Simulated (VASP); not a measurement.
# A slab model of Pb(111), part 3 of 3

Wanted: what it costs to take an electron out of Pb(111), held as cut.

VASP 6.6.1; PBE; plane waves and PAW (Pb).

So far. Step 2 (Potential and states of the slab): The vacuum level lies 3.76 eV above the Fermi level at the upper face; both faces agree, as the slab has next to no dipole. Step 3 (The slab in a field, field -0.05): Energy at zero smearing: -21.02295 eV.

## Step 4: The slab in a field, field 0.05 (continued)

The planar average of the electrostatic potential oscillates, so the rows of the table below give means over windows of 2.88 Å about each position, cut where the curve ends. Its maxima inside the range that stand out by 2 % of the span (Å: eV): 0.5: 4.10, 10.4: 1.34, 13.3: 1.29, 16.1: 1.32, 19.0: 1.29, 21.9: 1.34. Its minima: 9.0: -10.6, 11.9: -10.6, 14.8: -10.6, 17.5: -10.6, 20.4: -10.6, 23.3: -10.5.

Zero at the Fermi level. Planar average of the electrostatic potential against height; means over each step:

height (Å), planar average of the electrostatic potential (eV) and a bar from the least value:
```
     1.44        4.0 ##############################
     4.32        3.9 ##############################
     7.20        1.1 ####################
    10.08       -5.0 
    12.96       -5.0 
    15.84       -5.1 
    18.72       -5.1 
    21.60       -5.0 
    24.48       -1.9 ###########
    27.36        3.6 #############################
    30.24        3.5 ############################
```

Force by atom:

```csv
atom,x (eV/Å),y (eV/Å),z (eV/Å),size
Pb1,0.000,0.000,0.048,0.048
Pb2,0.000,0.000,-0.235,0.235
Pb3,0.000,0.000,0.019,0.019
Pb4,0.000,0.000,-0.019,0.019
Pb5,0.000,0.000,0.236,0.236
Pb6,0.000,0.000,-0.049,0.049
```

The program warns that the highest band is occupied in this run, so too few bands may distort its numbers.

Energy at zero smearing: -21.02295 eV.

## Step 5: The slab in a field, field 0.1

The input, INCAR:

```
SYSTEM = Pb
PREC = Normal
ENCUT = 300
EDIFF = 1E-06
NELM = 120
ISMEAR = -1
SIGMA = 0.1
LREAL = .FALSE.
ALGO = Fast
GGA = PE
NBANDS = 18
LORBIT = 11
LWAVE = .FALSE.
LCHARG = .FALSE.
KPAR = 2
IDIPOL = 3
LDIPOL = .TRUE.
DIPOL = 0.5 0.5 0.5
EFIELD = 0.1
LVHAR = .TRUE.
```

The input, POSCAR:

```
Pb
1.0
    3.5001785669      0.0000000000      0.0000000000
    1.7500892834      3.0312435567      0.0000000000
    0.0000000000      0.0000000000     32.2894191624
Pb
6
Direct
    0.3333333333      0.3333333333      0.2787290770
    0.6666666667      0.6666666667      0.3672374462
    0.0000000000      0.0000000000      0.4557458154
    0.3333333333      0.3333333333      0.5442541846
    0.6666666667      0.6666666667      0.6327625538
    0.0000000000      0.0000000000      0.7212709230
```

The input, KPOINTS:

```
Automatic mesh
0
Gamma
18 18 1
0 0 0
```

Potentials, in the order of the species: Pb (PBE family, release 64).

Run with:

```
$ mpirun -np 2 vasp_std
```

The log of the run:

```text
[... set-up lines as in an earlier step ...]
 entering main loop
       N       E                     dE             d eps       ncg     rms          rms(c)
DAV:   1     0.106676344421E+03    0.10668E+03   -0.53711E+03  1332   0.613E+02
DAV:   2    -0.932452934078E+01   -0.11600E+03   -0.11193E+03  1960   0.120E+02
DAV:   3    -0.210305918891E+02   -0.11706E+02   -0.11544E+02  1554   0.463E+01
DAV:   4    -0.216476292605E+02   -0.61704E+00   -0.61210E+00  2212   0.106E+01
[...]
RMM:  36    -0.210837463104E+02    0.10796E-04   -0.74429E-06  1583   0.839E-03    0.308E-02
RMM:  37    -0.210837401325E+02    0.61779E-05   -0.67346E-06  1555   0.745E-03    0.142E-02
RMM:  38    -0.210837395180E+02    0.61447E-06   -0.17533E-06  1252   0.483E-03
 [... a notice as in an earlier step ...]

   1 F= -.21083740E+02 E0= -.21026879E+02  d E =-.113722E+00
```

Elapsed: 41 s, on 2 MPI ranks of Intel Xeon 6975P-C (Granite Rapids), shared host; peak memory 0.42 GiB.

OUTCAR, selected parts (step 5):

```text
  Total        1.1379797      1.1379797      1.2802005     -0.0000000     -0.0000000     -0.0000000
  in kB        5.3219872      5.3219872      5.9871109     -0.0000000     -0.0000000     -0.0000000
  external PRESSURE =       5.5436951 kB  Pullay stress =       0.0000000 kB

 POSITION                                       TOTAL-FORCE (eV/Angst)
 -----------------------------------------------------------------------------------
      1.75009      1.01041      9.00000         0.000000      0.000000      0.047645
      3.50018      2.02083     11.85788         0.000000      0.000000     -0.235364
      0.00000      0.00000     14.71577         0.000000      0.000000      0.019170
      1.75009      1.01041     17.57365        -0.000000     -0.000000     -0.019399
      3.50018      2.02083     20.43154         0.000000      0.000000      0.236649
      0.00000      0.00000     23.28942         0.000000     -0.000000     -0.048701
 -----------------------------------------------------------------------------------
    total drift:                               -0.000000     -0.000000     -0.000870

  FREE ENERGIE OF THE ION-ELECTRON SYSTEM (eV)
  ---------------------------------------------------
  free  energy   TOTEN  =       -21.0837395180 eV

  energy  without entropy=      -20.9700180011  energy(sigma->0) =      -21.02687876

[... 2 parts as in an earlier step ...]

[... 1 further part left out ...]
[key lines of the parts left out:]
E-fermi :   0.9015
```

The program warns that the highest band is occupied in this run, so too few bands may distort its numbers.

Energy at zero smearing: -21.02688 eV.

## Step 6: Comparing the runs

Times are for 2 MPI ranks of Intel Xeon 6975P-C (Granite Rapids), shared host. The runs compared:

```csv
no.,field,electronic cycles,time,memory (GiB)
1,-0.05,29,29 s,0.43
2,0.05,29,34 s,0.42
3,0.1,38,41 s,0.42
```

The planar average of the electrostatic potential (-0.05) oscillates, so the rows of the table below give means over windows of 2.88 Å about each position, cut where the curve ends. Its maxima inside the range that stand out by 2 % of the span (Å: eV): 10.4: 1.34, 13.3: 1.29, 16.1: 1.32, 19.0: 1.29, 21.9: 1.34. Its minima: 9.0: -10.5, 11.9: -10.6, 14.8: -10.6, 17.5: -10.6, 20.4: -10.6, 23.3: -10.6.

The runs together. Table of planar average of the electrostatic potential by height; means over each step:

```csv
height (Å),-0.05 (eV),0.05 (eV),0.1 (eV)
1.44,3.50,4.03,4.30
4.32,3.62,3.90,4.05
7.20,1.05,1.10,1.12
10.08,-4.99,-4.99,-4.99
12.96,-5.04,-5.04,-5.04
15.84,-5.06,-5.06,-5.06
18.72,-5.05,-5.05,-5.05
21.60,-5.01,-5.01,-5.01
24.48,-1.84,-1.86,-1.87
27.36,3.86,3.64,3.52
30.24,4.02,3.51,3.25
```

## Step 7: Derived quantities

This step: slab, PBE; plane waves and PAW (VASP 6.6.1).

Derived from the runs above.

Numbers from this step:

```yaml
polarisability_per_area_of_the_slab_or_monolayer: 1.424 Å
```

VASP counts both for electrons: a positive EFIELD is a field along -c, and a positive dipole, in electrons times A, points along -c. Field, by row:

```csv
EFIELD (eV/Å),dipole along z (e Å),energy change (eV)
-0.05,-0.05245,-0.001311
0,1.00e-6,0
0.05,0.05245,-0.001311
0.1,0.105,-0.005243
```

The polarisability is the slope of the dipole against the field, as a volume for each unit of area.

## Step 8: What came out

* work function of the slab: 3.76 eV
* polarisability per area of the slab or monolayer: 1.42 Å

**Reading.** The work function is 3.76 eV at both faces. Spin-orbit coupling is left out, which matters for the heavy elements here. No atom was relaxed. The cell in the plane was kept as given and was not relaxed here. In 3 of the runs the program warns that the highest band is occupied, so too few bands may distort their numbers, and shifts that rest on them are no clean test of a setting.

## Rerun: too few bands

The log of the run in a field in step 5 has this warning:

```text
 -----------------------------------------------------------------------------
|                                                                             |
|           W    W    AA    RRRRR   N    N  II  N    N   GGGG   !!!           |
|           W    W   A  A   R    R  NN   N  II  NN   N  G    G  !!!           |
|           W    W  A    A  R    R  N N  N  II  N N  N  G       !!!           |
|           W WW W  AAAAAA  RRRRR   N  N N  II  N  N N  G  GGG   !            |
|           WW  WW  A    A  R   R   N   NN  II  N   NN  G    G                |
|           W    W  A    A  R    R  N    N  II  N    N   GGGG   !!!           |
|                                                                             |
|     Your highest band is occupied at some k-points! Unless you are          |
|     performing a calculation for an insulator or semiconductor, without     |
|     unoccupied bands, you have included TOO FEW BANDS!! Please increase     |
|     the parameter NBANDS in file INCAR to ensure that the highest band      |
|     is unoccupied at all k-points. It is always recommended to include      |
|     a few unoccupied bands to accelerate the convergence of                 |
|     molecular-dynamics runs (even for insulators or semiconductors),        |
|     since the presence of unoccupied bands improves wavefunction            |
|     prediction and helps to suppress 'band-crossings'.                      |
|                                                                             |
 -----------------------------------------------------------------------------
```

With 18 bands, the top one holds electrons at some k points. With no empty band above it, the run can't tell whether further states should hold some too. If they should, the Fermi level and all that follows from it are off.

The rerun has more bands. Changes to INCAR:

```diff
-NBANDS = 18
+NBANDS = 40
```

Started by `mpirun -np 2 vasp_std`, it ends with:

```text
RMM:  26    -0.210837398579E+02   -0.14387E-05   -0.11214E-08  3108   0.326E-04    0.528E-04
RMM:  27    -0.210837409790E+02   -0.11210E-05   -0.98321E-09  3023   0.325E-04    0.222E-04
RMM:  28    -0.210837411883E+02   -0.20938E-06   -0.23318E-10  2761   0.294E-04
   1 F= -.21083741E+02 E0= -.21026880E+02  d E =-.113723E+00
```

Before and after:

| run | bands | energy (eV) | Fermi energy (eV) | largest force (eV/Å) | wall time |
| --- | --- | --- | --- | --- | --- |
| first run | 18 | -21.0269 | 0.901 | 0.237 | 41 s |
| the same again | 18 | -21.0269 | 0.901 | 0.237 | 89 s |
| test | 32 | -21.0269 | 0.901 | 0.236 | 84 s |
| rerun | 40 | -21.0269 | 0.901 | 0.236 | 1.8 min |

The last step of the series changes these results by at most 0.001 eV and 0.001 eV/Å, which is about how well the rerun is converged in this setting. The warning on the bands is gone from the rerun's log. The first run was on 2 MPI ranks of Intel Xeon 6975P-C (Granite Rapids), shared host. The new runs used another build of VASP 6.6.1, on 2 MPI ranks of AMD EPYC (Zen 3) in a virtual machine, shared host.

Other runs of this study shared this setting, and were rerun too:

| run | quantity | first | rerun | wall time, on various hosts |
| --- | --- | --- | --- | --- |
| PBE run in a field, EFIELD -0.05 | energy (eV) | -21.0229 | -21.0229 | 29 s (2 ranks) → 93 s (2 ranks) |
|  | largest force (eV/Å) | 0.236 | 0.236 |  |
| PBE run in a field, EFIELD 0.05 | energy (eV) | -21.0229 | -21.0229 | 34 s (2 ranks) → 90 s (2 ranks) |
|  | largest force (eV/Å) | 0.236 | 0.236 |  |

These results rest on several runs, and are worked out again with the rerun of each one that had the fault:

| result | first | from the reruns | change |
| --- | --- | --- | --- |
| energy change, EFIELD (eV/A) -0.05 (eV) | -0.001 | -0.001 | 0.000 |
| energy change, EFIELD (eV/A) 0.05 (eV) | -0.001 | -0.001 | 0.000 |
| energy change, EFIELD (eV/A) 0.1 (eV) | -0.005 | -0.005 | 0.000 |

The tabulated results hardly change.

[Lines on the potential files, build, host, timing and source positions are cut from VASP's logs without a mark.]

[Logs are printed without paths, hosts, clocks, repeated set-up lines and the standing remarks that a program may print on its own settings, such as how far it seeks lower states.]

[Hosts, paths, dates, database ids (printed as entryN), source tags and the programs' standing remarks are cut or masked in the printed files.]

[Runs that stopped without an error message from VASP are left out.]

[In band tables of VASP the shares of atoms and orbitals are scaled to a sum of 1 inside the atoms' spheres.]
